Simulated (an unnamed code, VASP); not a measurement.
# Cross-check of PdS2 between VASP and the unnamed code, part 2 of 2

One calculation is typed for both programs; each brings its own data sets. How far apart do they land? The cell is taken from a series of runs on this material, whose earlier steps may have relaxed, scaled, displaced or heated it; both programs get it as it stands.

VASP 6.6.1 and the unnamed code.

So far: Set-up; the unnamed code: zone-centre phonons, PBEsol.

## Step 3: VASP: zone-centre phonons, PBEsol

Level of this step: PBEsol; plane waves and PAW (Pd, S) (VASP).

The same cell, functional, mesh and smearing now go to VASP, with its own data sets.

Lines of VASP's logs that name or quote its potential files are left out.

Contents of INCAR:

```
SYSTEM = PdS2
PREC = Accurate
ENCUT = 500
EDIFF = 1E-08
NELM = 120
ISMEAR = 1
SIGMA = 0.15
LREAL = .FALSE.
ALGO = Normal
GGA = PS
NBANDS = 17
LASPH = .TRUE.
LORBIT = 11
LWAVE = .FALSE.
LCHARG = .FALSE.
ISIF = 2
LDIPOL = .TRUE.
IDIPOL = 3
DIPOL = 0.5 0.5 0.333
LVHAR = .TRUE.
IBRION = 8
GGA_COMPAT = .FALSE.
NELMDL = -8
KPAR = 2
```

Contents of POSCAR:

```
PdS2
1.0
    3.8276359963      0.0000000000      0.0000000000
   -1.9138179982      3.3148300093      0.0000000000
    0.0000000000      0.0000000000     30.0000000000
Pd S
1 2
Direct
    0.3333333333      0.6666666667      0.3333333333
    0.6666666667      0.3333333333      0.3679734375
    0.6666666667      0.3333333333      0.2986932292
```

Contents of KPOINTS:

```
Automatic mesh
0
Gamma
12 12 1
0 0 0
```

Potentials, in the order of the species: Pd and S (PBE family, release 64).

Command:

```
mpirun -np 2 vasp_std
```

Numbers of over 12 decimals in the logs are rounded to 6 here.

Log:

```text
[banner, memory and clock lines left out]
running    2 mpi-ranks, on    1 nodes
 distrk:  each k-point on    1 cores,    2 groups
 distr:  one band on    1 cores,    1 groups

 POSCAR found type information on POSCAR PdS
 POSCAR found :  2 types and       3 ions
|                                                                             |
|               ----> ADVICE to this user running VASP <----                  |
|                                                                             |
|     You enforced a specific xc type in the INCAR file but a different       |
|     [... a line on the potential file left out ...]
|     I HOPE YOU KNOW WHAT YOU ARE DOING!                                     |
|                                                                             |

 LDA part: xc-table for (Slater+PW92), standard interpolation
 POSCAR, INCAR and KPOINTS ok, starting setup
 FFT: planning ... GRIDC
 FFT: planning ... GRID_SOFT
 FFT: planning ... GRID
 WAVECAR not read
 entering main loop
       N       E                     dE             d eps       ncg     rms          rms(c)
DAV:   1     0.174249338666E+03    0.17425E+03   -0.64921E+03   646   0.858E+02
DAV:   2     0.669686254673E+01   -0.16755E+03   -0.15924E+03  1000   0.166E+02
DAV:   3    -0.144556647990E+02   -0.21153E+02   -0.20777E+02   866   0.728E+01
DAV:   4    -0.148921010957E+02   -0.43644E+00   -0.43453E+00   845   0.127E+01
DAV:   5    -0.149023894600E+02   -0.10288E-01   -0.10283E-01   975   0.184E+00
DAV:   6    -0.149027363047E+02   -0.34684E-03   -0.34684E-03   995   0.306E-01
DAV:   7    -0.149027445178E+02   -0.82131E-05   -0.82132E-05   984   0.369E-02
DAV:   8    -0.149027450235E+02   -0.50564E-06   -0.50518E-06   995   0.722E-03    0.170E+01
DAV:   9    -0.146909232269E+02    0.21182E+00   -0.15357E+00   839   0.118E+01    0.105E+01
DAV:  10    -0.148316360646E+02   -0.14071E+00   -0.22201E+00   873   0.151E+01    0.360E+00
DAV:  11    -0.145726977937E+02    0.25894E+00   -0.11250E+00   729   0.973E+00    0.329E-01
DAV:  12    -0.145744346467E+02   -0.17369E-02   -0.43521E-02   879   0.124E+00    0.252E-01
DAV:  13    -0.145730963639E+02    0.13383E-02   -0.35906E-03   864   0.538E-01    0.145E-01
DAV:  14    -0.145727825028E+02    0.31386E-03   -0.11778E-03   872   0.354E-01    0.565E-02
[...]
DAV:  24    -0.145739659758E+02   -0.76068E-05   -0.23650E-07   750   0.172E-03    0.629E-04
DAV:  25    -0.145739684996E+02   -0.25237E-05   -0.43979E-08   925   0.700E-04    0.385E-04
DAV:  26    -0.145739699846E+02   -0.14850E-05   -0.15681E-08   831   0.551E-04    0.121E-04
DAV:  27    -0.145739705173E+02   -0.53266E-06   -0.18015E-09   787   0.212E-04    0.118E-04
DAV:  28    -0.145739707306E+02   -0.21337E-06   -0.84170E-10   645   0.118E-04    0.388E-05
DAV:  29    -0.145739707649E+02   -0.34292E-07    0.22036E-10   790   0.437E-05    0.124E-05
DAV:  30    -0.145739707852E+02   -0.20321E-07    0.19096E-10   728   0.419E-05    0.168E-05
DAV:  31    -0.145739707868E+02   -0.15307E-08    0.30337E-10   754   0.136E-05
   1 F= -.14573971E+02 E0= -.14574250E+02  d E =0.838942E-03
 Linear response reoptimize wavefunctions to high precision
DAV:   1    -0.145739707893E+02   -0.25029E-08    0.28958E-10   504   0.114E-05
DAV:   2    -0.145739707893E+02    0.10004E-10    0.30588E-10   655   0.389E-06
 Linear response DOF=           4
 Linear response progress:
  Degree of freedom:   1/  4
       N       E                     dE             d eps       ncg     rms          rms(c)
RMM:   1    -0.266320531923E+00   -0.26632E+00   -0.29656E-01  4628   0.333E+00
RMM:   2    -0.259864969099E+00    0.64556E-02   -0.98895E-03  3940   0.578E-01    0.225E-01
RMM:   3    -0.260241767209E+00   -0.37680E-03   -0.27054E-04  3895   0.105E-01    0.135E-01
RMM:   4    -0.261165763026E+00   -0.92400E-03   -0.24008E-04  4181   0.953E-02    0.250E-02
RMM:   5    -0.261144986243E+00    0.20777E-04   -0.82653E-06  4332   0.192E-02    0.113E-02
RMM:   6    -0.261120839383E+00    0.24147E-04   -0.15909E-06  4452   0.789E-03    0.157E-03
RMM:   7    -0.261113408050E+00    0.74313E-05    0.63320E-08  4452   0.231E-03    0.846E-04
RMM:   8    -0.261109276604E+00    0.41314E-05   -0.44082E-07  4638   0.645E-04    0.182E-04
RMM:   9    -0.261110207497E+00   -0.93089E-06   -0.20812E-07  4658   0.246E-04    0.117E-04
RMM:  10    -0.261110044503E+00    0.16299E-06   -0.46615E-08  4629   0.115E-04    0.439E-05
RMM:  11    -0.261109942440E+00    0.10206E-06   -0.17205E-09  4653   0.477E-05    0.119E-05
RMM:  12    -0.261110050025E+00   -0.10758E-06    0.91873E-09  4586   0.339E-05    0.488E-06
RMM:  13    -0.261110056708E+00   -0.66834E-08    0.65516E-09  4688   0.193E-05    0.261E-06
 first order change of Fermi-energy  -0.57633E-04
 force on displaced ion       1 direction 1 :   2.062  -0.005   0.000
 Linear response progress:
  Degree of freedom:   2/  4
       N       E                     dE             d eps       ncg     rms          rms(c)
RMM:   1    -0.286747548686E+00   -0.28675E+00   -0.31615E-01  1441   0.331E+00
RMM:   2    -0.275972675650E+00    0.10775E-01   -0.11306E-02  1152   0.658E-01    0.463E-01
RMM:   3    -0.271585342164E+00    0.43873E-02   -0.34071E-02  1204   0.691E-01    0.366E-01
[... 8 lines left out ...]
RMM:  12    -0.267424866724E+00   -0.61650E-05   -0.16994E-06  1227   0.276E-03    0.717E-04
RMM:  13    -0.267427122419E+00   -0.22557E-05   -0.11306E-06  1250   0.113E-03    0.379E-04
RMM:  14    -0.267432423351E+00   -0.53009E-05   -0.46574E-07  1258   0.144E-03    0.316E-04
RMM:  15    -0.267431854617E+00    0.56873E-06   -0.10763E-06  1232   0.534E-04    0.135E-04
RMM:  16    -0.267429433890E+00    0.24207E-05   -0.60855E-07  1281   0.604E-04    0.127E-04
RMM:  17    -0.267429133276E+00    0.30061E-06   -0.78775E-07  1253   0.194E-04    0.664E-05
RMM:  18    -0.267428072847E+00    0.10604E-05   -0.39031E-08  1262   0.210E-04    0.584E-05
RMM:  19    -0.267427775975E+00    0.29687E-06   -0.20649E-07  1225   0.536E-05    0.272E-05
RMM:  20    -0.267427159214E+00    0.61676E-06   -0.80030E-09  1254   0.822E-05    0.172E-05
RMM:  21    -0.267427202452E+00   -0.43238E-07   -0.24177E-08  1234   0.261E-05    0.291E-06
RMM:  22    -0.267427162949E+00    0.39504E-07   -0.27122E-09  1240   0.204E-05    0.186E-06
RMM:  23    -0.267427154160E+00    0.87887E-08    0.32285E-09  1222   0.152E-05    0.554E-07
 first order change of Fermi-energy   0.92871E-01
 force on displaced ion       1 direction 3 :   0.000   0.000   3.167
 Linear response progress:
  Degree of freedom:   3/  4
       N       E                     dE             d eps       ncg     rms          rms(c)
RMM:   1    -0.106678217583E+00   -0.10668E+00   -0.21857E-02  6219   0.201E+00
RMM:   2    -0.100167684378E+00    0.65105E-02   -0.57979E-03  4228   0.436E-01    0.142E-01
RMM:   3    -0.100116268693E+00    0.51416E-04   -0.27041E-04  4039   0.972E-02    0.767E-02
RMM:   4    -0.100195669797E+00   -0.79401E-04   -0.55522E-05  4330   0.468E-02    0.164E-02
RMM:   5    -0.100228462768E+00   -0.32793E-04   -0.16157E-06  4558   0.111E-02    0.514E-03
RMM:   6    -0.100228666914E+00   -0.20415E-06   -0.12405E-06  4581   0.395E-03    0.104E-03
RMM:   7    -0.100228754290E+00   -0.87377E-07   -0.66652E-07  4671   0.106E-03    0.618E-04
RMM:   8    -0.100228566428E+00    0.18786E-06   -0.12175E-07  4606   0.504E-04    0.180E-04
RMM:   9    -0.100228309500E+00    0.25693E-06    0.13005E-07  4671   0.199E-04    0.584E-05
RMM:  10    -0.100228333470E+00   -0.23970E-07    0.20286E-08  4627   0.100E-04    0.155E-05
RMM:  11    -0.100228347634E+00   -0.14164E-07    0.68765E-10  4769   0.406E-05    0.788E-06
RMM:  12    -0.100228356473E+00   -0.88392E-08    0.21224E-08  4447   0.298E-05    0.271E-06
 first order change of Fermi-energy  -0.72510E-05
 force on displaced ion       2 direction 1 :  -1.315  -0.002  -0.003
 Linear response progress:
  Degree of freedom:   4/  4
       N       E                     dE             d eps       ncg     rms          rms(c)
RMM:   1    -0.131765828797E+00   -0.13177E+00    0.17688E-02  1598   0.188E+00
RMM:   2    -0.128864808181E+00    0.29010E-02   -0.32043E-03  1148   0.356E-01    0.489E-01
RMM:   3    -0.127903961103E+00    0.96085E-03   -0.72956E-03  1209   0.320E-01    0.327E-01
RMM:   4    -0.127298082378E+00    0.60588E-03   -0.23899E-03  1157   0.209E-01    0.187E-01
RMM:   5    -0.127283547527E+00    0.14535E-04   -0.40296E-04  1152   0.842E-02    0.297E-02
RMM:   6    -0.127355504004E+00   -0.71956E-04   -0.31972E-05  1181   0.286E-02    0.836E-03
RMM:   7    -0.127395638385E+00   -0.40134E-04   -0.39742E-06  1155   0.127E-02    0.430E-03
RMM:   8    -0.127425448993E+00   -0.29811E-04   -0.74311E-07  1162   0.489E-03    0.269E-03
RMM:   9    -0.127492479798E+00   -0.67031E-04   -0.20580E-06  1190   0.550E-03    0.144E-03
RMM:  10    -0.127538980967E+00   -0.46501E-04   -0.15413E-06  1229   0.441E-03    0.696E-04
RMM:  11    -0.127559919312E+00   -0.20938E-04   -0.91416E-07  1252   0.263E-03    0.354E-04
RMM:  12    -0.127569738178E+00   -0.98189E-05   -0.79735E-07  1214   0.204E-03    0.188E-04
RMM:  13    -0.127571438922E+00   -0.17007E-05   -0.11851E-06  1257   0.922E-04    0.114E-04
RMM:  14    -0.127575375069E+00   -0.39361E-05   -0.69492E-07  1247   0.751E-04    0.630E-05
RMM:  15    -0.127574683628E+00    0.69144E-06   -0.27650E-07  1264   0.471E-04    0.479E-05
RMM:  16    -0.127574024991E+00    0.65864E-06   -0.23328E-07  1265   0.263E-04    0.306E-05
RMM:  17    -0.127573158025E+00    0.86697E-06    0.84823E-08  1265   0.148E-04    0.104E-05
RMM:  18    -0.127572727518E+00    0.43051E-06   -0.32666E-08  1251   0.653E-05    0.792E-06
RMM:  19    -0.127572269899E+00    0.45762E-06   -0.12171E-08  1254   0.615E-05    0.330E-06
RMM:  20    -0.127572151430E+00    0.11847E-06   -0.15835E-08  1216   0.331E-05    0.165E-06
RMM:  21    -0.127572105136E+00    0.46294E-07    0.17311E-08  1203   0.271E-05    0.107E-06
RMM:  22    -0.127572107698E+00   -0.25622E-08   -0.28590E-09  1181   0.201E-05    0.525E-07
 first order change of Fermi-energy  -0.98612E+00
 force on displaced ion       2 direction 3 :  -0.000  -0.000 -15.172
 Linear response finished
```

From OUTCAR (step 3):

```text
ion  position               nearest neighbor table
   1  0.333  0.667  0.333-   3 2.44   3 2.44   3 2.44   2 2.44   2 2.44   2 2.44
   2  0.667  0.333  0.368-   3 2.08   1 2.44   1 2.44   1 2.44
   3  0.667  0.333  0.299-   2 2.08   1 2.44   1 2.44   1 2.44

  LATTYP: Found a hexagonal cell.
 ALAT       =     3.8276359963
 C/A-ratio  =     7.8377358842

 Subroutine GETGRP returns: Found 12 space group operations
 (whereof  6 operations were pure point group operations)

The static configuration has the point symmetry C_3v.
 The point group associated with its full space group is D_3h.

 Found     19 irreducible k-points:

   k-points           NKPTS =     19   k-points in BZ     NKDIM =     19   number of bands    NBANDS=     17

   dimension x,y,z NGX =    28 NGY =   28 NGZ =  224
   dimension x,y,z NGXF=    56 NGYF=   56 NGZF=  448

   ENCUT  =  500.0 eV  36.75 Ry    6.06 a.u.   6.98  6.98 54.70*2*pi/ulx,y,z

   NELECT =      22.0000    total number of electrons

 k-points in reciprocal lattice and weights: Automatic mesh
   0.00000000  0.00000000  0.00000000       0.007
   0.08333333  0.00000000  0.00000000       0.042
   0.16666667  0.00000000  0.00000000       0.042
   0.25000000  0.00000000  0.00000000       0.042
   0.33333333 -0.00000000  0.00000000       0.042
   0.41666667  0.00000000  0.00000000       0.042
   0.50000000  0.00000000  0.00000000       0.021
   0.08333333  0.08333333  0.00000000       0.042
   0.16666667  0.08333333  0.00000000       0.083
[...]
0.33333333  0.25000000  0.00000000       0.083
   0.33333333  0.33333333  0.00000000       0.014

 dipolmoment           0.000000      0.000000     -0.000000 electrons x Angstroem

 average (electrostatic) potential at core
       1 -83.4468       2 -95.7505       3 -95.7505

  Total       -0.0313071     -0.0313071     -0.2046415      0.0000000      0.0000000      0.0000000
  in kB       -0.1317771     -0.1317771     -0.8613728      0.0000000      0.0000000      0.0000000
  external PRESSURE =      -0.3749757 kB  Pullay stress =       0.0000000 kB

  energy-cutoff  :      500.00
  volume of cell :      380.64
      direct lattice vectors                 reciprocal lattice vectors
     3.827635996  0.000000000  0.000000000     0.261257863  0.150837297  0.000000000
    -1.913817998  3.314830009  0.000000000     0.000000000  0.301674595  0.000000000
     0.000000000  0.000000000 30.000000000     0.000000000  0.000000000  0.033333333

 POSITION                                       TOTAL-FORCE (eV/Angst)
 -----------------------------------------------------------------------------------
     -0.00000      2.20989     10.00000        -0.000000     -0.000000     -0.000000
      1.91382      1.10494     11.03920         0.000000      0.000000     -0.086867
      1.91382      1.10494      8.96080         0.000000      0.000000      0.086867
 -----------------------------------------------------------------------------------
    total drift:                               -0.000000     -0.000000     -0.000044

 Eigenvectors and eigenvalues of the dynamical matrix
 ----------------------------------------------------

   1 f  =   14.307796 THz    89.898534 2PiTHz  477.256704 cm-1    59.172263 meV
             X         Y         Z           dx          dy          dz
     -0.000000  2.209887 10.000000     0.000000   -0.000000    0.000000
      1.913818  1.104943 11.039203    -0.000000    0.000000   -0.707107
      1.913818  1.104943  8.960797     0.000000   -0.000000    0.707107

   2 f  =    5.289250 THz    33.233337 2PiTHz  176.430384 cm-1    21.874570 meV
             X         Y         Z           dx          dy          dz
     -0.000000  2.209887 10.000000    -0.000000    0.000000    0.000000
      1.913818  1.104943 11.039203    -0.229095    0.668966   -0.000000
      1.913818  1.104943  8.960797     0.229095   -0.668966   -0.000000

   3 f  =    5.289250 THz    33.233337 2PiTHz  176.430384 cm-1    21.874570 meV
             X         Y         Z           dx          dy          dz
     -0.000000  2.209887 10.000000    -0.000000   -0.000000   -0.000000
      1.913818  1.104943 11.039203    -0.668966   -0.229095    0.000000
      1.913818  1.104943  8.960797     0.668966    0.229095    0.000000

   4 f  =    5.241278 THz    32.931919 2PiTHz  174.830207 cm-1    21.676173 meV
             X         Y         Z           dx          dy          dz
     -0.000000  2.209887 10.000000     0.000000   -0.000000    0.159792
      1.913818  1.104943 11.039203     0.000000   -0.000000   -0.698021
      1.913818  1.104943  8.960797    -0.000000    0.000000   -0.698021

   5 f  =    0.008584 THz     0.053938 2PiTHz    0.286348 cm-1     0.035503 meV
             X         Y         Z           dx          dy          dz
     -0.000000  2.209887 10.000000    -0.098227    0.785277    0.000000
      1.913818  1.104943 11.039203    -0.053651    0.428914   -0.000000
      1.913818  1.104943  8.960797    -0.053651    0.428914   -0.000000

   6 f  =    0.008584 THz     0.053938 2PiTHz    0.286348 cm-1     0.035503 meV
             X         Y         Z           dx          dy          dz
     -0.000000  2.209887 10.000000    -0.785277   -0.098227   -0.000000
      1.913818  1.104943 11.039203    -0.428914   -0.053651    0.000000
      1.913818  1.104943  8.960797    -0.428914   -0.053651    0.000000

   7 f/i=    2.860856 THz    17.975286 2PiTHz   95.427874 cm-1    11.831543 meV
             X         Y         Z           dx          dy          dz
     -0.000000  2.209887 10.000000    -0.000000   -0.000000    0.987151
      1.913818  1.104943 11.039203     0.000000    0.000000    0.112990
      1.913818  1.104943  8.960797     0.000000    0.000000    0.112990

   8 f/i=    3.559496 THz    22.364975 2PiTHz  118.732019 cm-1    14.720888 meV
             X         Y         Z           dx          dy          dz
     -0.000000  2.209887 10.000000    -0.578330   -0.198055   -0.000000
      1.913818  1.104943 11.039203     0.529418    0.181304   -0.000000
      1.913818  1.104943  8.960797     0.529418    0.181304   -0.000000

   9 f/i=    3.559496 THz    22.364975 2PiTHz  118.732019 cm-1    14.720888 meV
             X         Y         Z           dx          dy          dz
     -0.000000  2.209887 10.000000    -0.198055    0.578330    0.000000
      1.913818  1.104943 11.039203     0.181304   -0.529418    0.000000
      1.913818  1.104943  8.960797     0.181304   -0.529418    0.000000

 ELASTIC MODULI CONTR FROM IONIC RELAXATION (kBar)
 Direction    XX          YY          ZZ          XY          YZ          ZX
 --------------------------------------------------------------------------------
 XX         -32.8360    -32.8360    -90.7619      0.0000      0.0000     -0.0000
 YY         -32.8360    -32.8360    -90.7619      0.0000     -0.0000      0.0000
 ZZ         -90.7619    -90.7619   -250.8748      0.0000     -0.0000      0.0000
 XY           0.0000      0.0000      0.0000      0.0000      0.0000     -0.0000
 YZ           0.0000     -0.0000     -0.0000      0.0000    -37.8242      0.0000
 ZX          -0.0000      0.0000      0.0000     -0.0000      0.0000    -28.2095
 --------------------------------------------------------------------------------

 vacuum level on the upper side and lower side of the slab         1.579         1.579
```

Energies printed during the response cycles are not total energies of the cell. The PAW data sets were made with PBE, which is usual practice but a small mismatch for other functionals.

## Step 4: Side by side

Known differences besides the potentials themselves: the unnamed code cuts the interaction across the vacuum, VASP repeats the sheet with a dipole correction (LDIPOL); the data sets hold 30 valence electrons in the unnamed code (on its default PAW (the set named soft_2) files) and 22 in VASP; the cutoff is 420 eV in the unnamed code and 500 eV in VASP; the unnamed code makes its cores anew for this functional, VASP keeps those of its PBE data sets. Total energies have different zeros and are not compared.

Both answers:

| quantity | unnamed code | VASP | difference |
| --- | --- | --- | --- |
| frequency 3 of the sorted lists (cm⁻¹) | 0.0 | -95.4 | +95.4 |

That frequency is where the two lists differ most. Here are all the zone-centre modes by rising frequency (cm⁻¹; imaginary ones negative). Three are rigid translations and should lie at zero:

| program | modes |
| --- | --- |
| unnamed code | -119.0, -119.0, 0.0, 0.0, 0.0, 81.8, 174.2, 174.2, 484.3 |
| VASP | -118.7, -118.7, -95.4, 0.3, 0.3, 174.8, 176.4, 176.4, 477.3 |

Not compared: the zone-centre modes one by one (VASP has an acoustic mode far from zero). Where the cell holds vacuum, a pressure given here is an average over it and none of the material.

## Step 5: Results

```
difference in frequency 3 of the sorted lists (zone-centre phonons, PBEsol) : 95 cm⁻¹
```

What this shows: The difference in frequency 3 of the sorted lists is 95 cm⁻¹ (zone-centre phonons, PBEsol). The data sets hold unlike numbers of valence electrons (30 in the unnamed code and 22 in VASP), so part of the differences may come from the potentials. What causes the difference of the zone-centre phonons, PBEsol pair stays open here. How closely two codes agree says nothing of how well the functional describes the real material.

## Correction: the dipole correction in a response run

The input of VASP's phonon run in step 3 combines linear response (IBRION = 8) with the dipole correction (LDIPOL). VASP doesn't warn of that, but in this version the combination can spoil the modes that move atoms along the normal. The modes show it: a free slab can be moved in any direction at no cost, so three of them must be zero, yet only two lie within 10 cm⁻¹ of zero.

The rerun leaves the dipole correction out. Changes to INCAR:

```diff
-LDIPOL = .TRUE.
-IDIPOL = 3
-DIPOL = 0.5 0.5 0.333
-LVHAR = .TRUE.
-KPAR = 2
+KPAR = 4
```

KPAR shares the k points among the ranks. The runs of the test:

| run | LDIPOL |
| --- | --- |
| first run | on |
| rerun | off |
| finite displacements | on |

The modes in cm⁻¹, with imaginary ones negative and each column sorted, so that a row need not be the same vibration throughout:

| no. | first run | rerun | finite displacements | unnamed code, unchanged |
| --- | --- | --- | --- | --- |
| 1 | -118.7 | -118.7 | -116.9 | -119.0 |
| 2 | -118.7 | -118.7 | -116.9 | -119.0 |
| 3 | -95.4 | -0.6 | -1.2 | 0.0 |
| 4 | 0.3 | 0.3 | 1.6 | 0.0 |
| 5 | 0.3 | 0.3 | 1.6 | 0.0 |
| 6 | 174.8 | 98.7 | 81.4 | 81.8 |
| 7 | 176.4 | 176.4 | 176.4 | 174.2 |
| 8 | 176.4 | 176.4 | 176.4 | 174.2 |
| 9 | 477.3 | 477.1 | 477.3 | 484.3 |

Finite displacements (IBRION = 6) are an independent check, and do work with the dipole correction. Row by row, the rerun and that check differ most at no. 6 (98.7 against 81.4 cm⁻¹). Where the two methods differ, the frequency stays in doubt. The first run was on 2 MPI ranks of AMD EPYC 9R45 (Zen 5), shared host. The new runs used another build of VASP 6.6.1, on 4 MPI ranks of AMD EPYC (Zen 3) in a virtual machine, shared host.

Row by row, the first run and the rerun differ most at no. 3 (-95.4 against -0.6 cm⁻¹) and no. 6 (174.8 against 98.7 cm⁻¹). Row by row, the rerun and the unnamed code differ most at no. 6 (98.7 against 81.8 cm⁻¹). The new values replace the first ones. The other numbers above are still those of the first settings.

[Lines on the potential files, build, host, timing and source positions are cut from VASP's logs without a mark.]

[Logs are printed without paths, hosts, clocks, repeated set-up lines and the standing remarks that a program may print on its own settings, such as how far it seeks lower states.]

[Hosts, paths, dates, database ids (printed as entryN), source tags and the programs' standing remarks are cut or masked in the printed files.]

[VASP runs that did not converge can be left out without a line of their own.]
